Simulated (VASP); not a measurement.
# NaF in VASP: further runs, part 2 of 2

VASP 6.6.1. Earlier steps stand in the parts before.

**3. Single point, PBE (shear xy strain +5.8%)**

INCAR

```
ALGO = Normal
EDIFF = 1E-6
ENCUT = 600
GGA = PE
GGA_COMPAT = False
ISIF = 2
ISMEAR = 0
LASPH = True
LCHARG = False
LREAL = False
LWAVE = False
NBANDS = 14
NELM = 120
PREC = Accurate
SIGMA = 0.01
```

KPOINTS

```
k-points
0
Gamma
  6 6 6
```

POSCAR

```
NaF
1.0
    0.0660457016      2.2972417931      2.2972417931
    2.2972417931      0.0660457016      2.2972417931
    2.3632874946      2.3632874946     -0.0000000001
Na F
1 1
Direct
    0.0000000000      0.0000000000      0.0000000000
    0.5000000000      0.5000000000      0.5000000000
```

Potentials or basis: VASP PAW PBE potentials, release 64 (Na_pv, F).

Run with:

```sh
cat potpaw_PBE.64/Na_pv/POTCAR potpaw_PBE.64/F/POTCAR > POTCAR
mpirun -np 1 vasp_std > vasp.out
```

OUTCAR:

```text
EDIFF = 1E-6
   ENCUT = 600
   GGA = PE
   ISIF = 2
   ISMEAR = 0
   LASPH = True
   LREAL = False
   NELM = 120
   PREC = Accurate

 ion  position               nearest neighbor table
   1  0.000  0.000  0.000-   2 2.30   2 2.30   2 2.30   2 2.30   2 2.30   2 2.30
   2  0.500  0.500  0.500-   1 2.30   1 2.30   1 2.30   1 2.30   1 2.30   1 2.30

  LATTYP: Found a body centered orthorhombic cell.
 ALAT       =     3.1553877729
 B/A-ratio  =     1.0592020592
 C/A-ratio  =     1.4560757400

[... 599 lines left out ...]

  FORCE on cell =-STRESS in cart. coord.  units (eV):
  Direction    XX          YY          ZZ          XY          YZ          ZX
  --------------------------------------------------------------------------------------
  -------------------------------------------------------------------------------------
  Total        0.5204349      0.5204349      0.5001212     -0.2367168      0.0000000      0.0000000
  in kB       34.4180319     34.4180319     33.0746173    -15.6548409      0.0000000      0.0000000
  external PRESSURE =      33.9702270 kB  Pullay stress =       0.0000000 kB

 VOLUME and BASIS-vectors are now :
 -----------------------------------------------------------------------------
  energy-cutoff  :      600.00
  volume of cell :       24.23
      direct lattice vectors                 reciprocal lattice vectors
     0.066045702  2.297241793  2.297241793    -0.224095050  0.224095050  0.217652317
     2.297241793  0.066045702  2.297241793     0.224095050 -0.224095050  0.217652317
     2.363287495  2.363287495 -0.000000000     0.211569689  0.211569689 -0.217652317

 POSITION                                       TOTAL-FORCE (eV/Angst)
 -----------------------------------------------------------------------------------
      0.00000      0.00000      0.00000         0.000000      0.000000      0.000000
      2.36329      2.36329      2.29724        -0.000000      0.000000     -0.000000
 -----------------------------------------------------------------------------------
    total drift:                                0.000000      0.000000      0.000000

  FREE ENERGIE OF THE ION-ELECTRON SYSTEM (eV)
  ---------------------------------------------------
  free  energy   TOTEN  =        -8.5442358927 eV

  energy  without entropy=       -8.5442358927  energy(sigma->0) =       -8.54423589
```

OSZICAR:

```text
N       E                     dE             d eps       ncg     rms          rms(c)
DAV:   1     0.115094644156E+03    0.11509E+03   -0.83469E+03  1294   0.135E+03
DAV:   2    -0.335008926427E+01   -0.11844E+03   -0.10926E+03  1426   0.368E+02
DAV:   3    -0.938590362900E+01   -0.60358E+01   -0.60207E+01  1600   0.732E+01
DAV:   4    -0.943566976033E+01   -0.49766E-01   -0.49764E-01  1432   0.706E+00
DAV:   5    -0.943616843597E+01   -0.49868E-03   -0.49867E-03  1624   0.716E-01    0.542E+00
DAV:   6    -0.855291724451E+01    0.88325E+00   -0.30315E+00  1572   0.150E+01    0.181E+00
DAV:   7    -0.854265016264E+01    0.10267E-01   -0.30907E-02  1336   0.207E+00    0.106E+00
DAV:   8    -0.854369764847E+01   -0.10475E-02   -0.28581E-02  1426   0.330E+00    0.151E-01
DAV:   9    -0.854434335997E+01   -0.64571E-03   -0.43190E-03  1600   0.630E-01    0.122E-01
DAV:  10    -0.854423671264E+01    0.10665E-03   -0.78497E-04  1426   0.343E-01    0.177E-02
DAV:  11    -0.854423554601E+01    0.11666E-05   -0.27791E-05  1504   0.663E-02    0.222E-03
DAV:  12    -0.854423589270E+01   -0.34668E-06   -0.12897E-06  1468   0.123E-02
   1 F= -.85442359E+01 E0= -.85442359E+01  d E =-.155718E-40
```

Wall time 16 s (1 thread of Intel Xeon Platinum 8259CL at 2.50GHz (Skylake/Cascade Lake), shared host); peak memory 0.15 GiB.

What came out:

| Item | Value |
| --- | --- |
| Free energy | -8.5442 eV |
| Pressure | 3.4 GPa |
| Band gap on the k mesh | 6.35 eV |

Caveat: the cell differs from its parent crystal (shear xy strain +5.8%); the cell stands under pressure.

**4. Single point, r2SCAN (strain +4.9%)**

POSCAR

```
NaF
1.0
    0.0000000000      2.4088877442      2.4088877442
    2.4088877442      0.0000000000      2.4088877442
    2.4088877442      2.4088877442      0.0000000000
Na F
1 1
Direct
    0.0000000000      0.0000000000      0.0000000000
    0.5000000000      0.5000000000      0.5000000000
```

INCAR.step1

```
PREC = Accurate
ENCUT = 970
ISMEAR = 0
SIGMA = 0.01
LREAL = F
LASPH = T
NELM = 120
NBANDS = 15
GGA = PE
ALGO = Normal
EDIFF = 1E-5
LWAVE = T
LCHARG = F
GGA_COMPAT = F
```

INCAR.step2

```
PREC = Accurate
ENCUT = 970
EDIFF = 1E-6
ISMEAR = 0
SIGMA = 0.01
LREAL = F
LASPH = T
NELM = 120
ALGO = Normal
ISIF = 2
LWAVE = F
LCHARG = F
METAGGA = R2SCAN
LMIXTAU = T
NBANDS = 15
ISTART = 1
GGA_COMPAT = F
```

KPOINTS

```
Automatic mesh
0
Gamma
  10 10 10
```

Potentials or basis: VASP PAW PBE potentials, release 64 (Na_sv, F).

Run with:

```sh
cat potpaw_PBE.64/Na_sv/POTCAR potpaw_PBE.64/F/POTCAR > POTCAR
cp INCAR.step1 INCAR
mpirun -np 1 vasp_std > vasp.out
cp INCAR.step2 INCAR
mpirun -np 1 vasp_std > vasp.out
```

OUTCAR:

```text
PREC = Accurate
   ENCUT = 970
   EDIFF = 1E-6
   ISMEAR = 0
   LREAL = F
   LASPH = T
   NELM = 120
   ISIF = 2
   METAGGA = R2SCAN
   ISTART = 1

 ion  position               nearest neighbor table
   1  0.000  0.000  0.000-
   2  0.500  0.500  0.500-

  LATTYP: Found a face centered cubic cell.
 ALAT       =     4.8177754884

  Lattice vectors:

[... 614 lines left out ...]
     14      22.2416      0.00000
     15      23.9414      0.00000

 [... further k-points ...]

------------------------ aborting loop because EDIFF is reached ----------------------------------------

  FORCE on cell =-STRESS in cart. coord.  units (eV):
  Direction    XX          YY          ZZ          XY          YZ          ZX
  --------------------------------------------------------------------------------------
  -------------------------------------------------------------------------------------
  Total       -1.0597747     -1.0597747     -1.0597747     -0.0000000     -0.0000000      0.0000000
  in kB      -60.7357549    -60.7357549    -60.7357549     -0.0000000     -0.0000000      0.0000000
  external PRESSURE =     -60.7357549 kB  Pullay stress =       0.0000000 kB

 VOLUME and BASIS-vectors are now :
 -----------------------------------------------------------------------------
  energy-cutoff  :      970.00
  volume of cell :       27.96
      direct lattice vectors                 reciprocal lattice vectors
     0.000000000  2.408887744  2.408887744    -0.207564674  0.207564674  0.207564674
     2.408887744  0.000000000  2.408887744     0.207564674 -0.207564674  0.207564674
     2.408887744  2.408887744  0.000000000     0.207564674  0.207564674 -0.207564674

 POSITION                                       TOTAL-FORCE (eV/Angst)
 -----------------------------------------------------------------------------------
      0.00000      0.00000      0.00000        -0.000000     -0.000000     -0.000000
      2.40889      2.40889      2.40889         0.000000      0.000000      0.000000
 -----------------------------------------------------------------------------------
    total drift:                                0.000000      0.000000      0.000000

  FREE ENERGIE OF THE ION-ELECTRON SYSTEM (eV)
  ---------------------------------------------------
  free  energy   TOTEN  =       -12.5023831419 eV

  energy  without entropy=      -12.5023831419  energy(sigma->0) =      -12.50238314
```

OUTCAR.step1:

```text
PREC = Accurate
   ENCUT = 970
   ISMEAR = 0
   LREAL = F
   LASPH = T
[... 652 lines left out ...]
 -----------------------------------------------------------------------------------
      0.00000      0.00000      0.00000         0.000000      0.000000     -0.000000
      2.40889      2.40889      2.40889        -0.000000     -0.000000      0.000000
 -----------------------------------------------------------------------------------
    total drift:                                0.000000      0.000000      0.000000

  FREE ENERGIE OF THE ION-ELECTRON SYSTEM (eV)
  ---------------------------------------------------
  free  energy   TOTEN  =        -8.5589175203 eV

  energy  without entropy=       -8.5589175203  energy(sigma->0) =       -8.55891752
```

Wall time 84 s (1 thread of Intel Xeon Platinum 8559C (Emerald Rapids), shared host); peak memory 0.22 GiB.

What came out:

```
Free energy            : -12.5024 eV
Pressure               : -6.1 GPa
Band gap on the k mesh : 6.52 eV
```

Caveat: the cell differs from its parent crystal (strain +4.9%); the cell stands under tension; the PAW data sets were made with another functional, which shifts forces and pressure a little. A k mesh can miss the band edges.

**5. The runs side by side**

```csv
level,potentials or basis,cell,k mesh,cutoff (eV),mended,gap on the mesh (eV),pressure (GPa)
r2SCAN,"VASP PAW PBE potentials, release 64 (Na_sv, F)","a = 3.407 Å, angles 60.0°, 2 atoms",10 × 10 × 10,660,-,6.52,-
PBE,"VASP PAW PBE potentials, release 64 (Na_pv, F)","a = 3.249, b = 3.249, c = 3.342 Å, angles 59.1, 59.1, 58.1°, 2 atoms",6 × 6 × 6,600,-,6.35,3.4
r2SCAN,"VASP PAW PBE potentials, release 64 (Na_sv, F)","a = 3.407 Å, angles 60.0°, 2 atoms",10 × 10 × 10,970,yes,6.52,-6.1
```

Alike in all rows: task single point; no spin polarisation; smearing gaussian 0.01 eV.

Caveats: the PAW data sets were made with another functional, which shifts forces and pressure a little (at least some runs); the cutoff is under 1.25 times the usual one of these potentials, so pressure, stress and relaxed cells hold a basis-set (Pulay) error (at least some runs); the cell stands under pressure (at least some runs); the cell stands under tension (at least some runs).

Total energies depend on the potentials used, so only differences within one code and one set of settings carry meaning.

Refining the calculation:

There is a fault in the input of one of the VASP runs behind these results (NaF, r2SCAN, 10×10×10 mesh, Na_sv; its input isn't in this part, but step 5 uses its results). ENCUT = 660 eV leaves little margin over the default cutoff (ENMAX) of the Na_sv potential. An incomplete basis shows most in the stress, where it acts as a false pressure (Pulay stress), and so also in a relaxed cell. The usual choice for stresses is about 1.3 times the largest ENMAX.

The run was repeated with this line in the INCAR, all else as before:

```
ENCUT = 840
```

|  | first run | second run |
| --- | --- | --- |
| pressure (GPa) | -9.34 | -5.74 |
| gap on the k mesh (eV) | 6.52 | 6.52 |

With the change the pressure rises by 3.60 GPa. As far as this setting goes, the second run's values are the better ones. The other settings and the input cell are as before, and weren't tested.

Both runs used VASP 6.6.1, the later one in a build with local bug fixes that don't change this comparison. The second took 65 s on one core of an Intel Xeon 6975P-C, on a shared host.
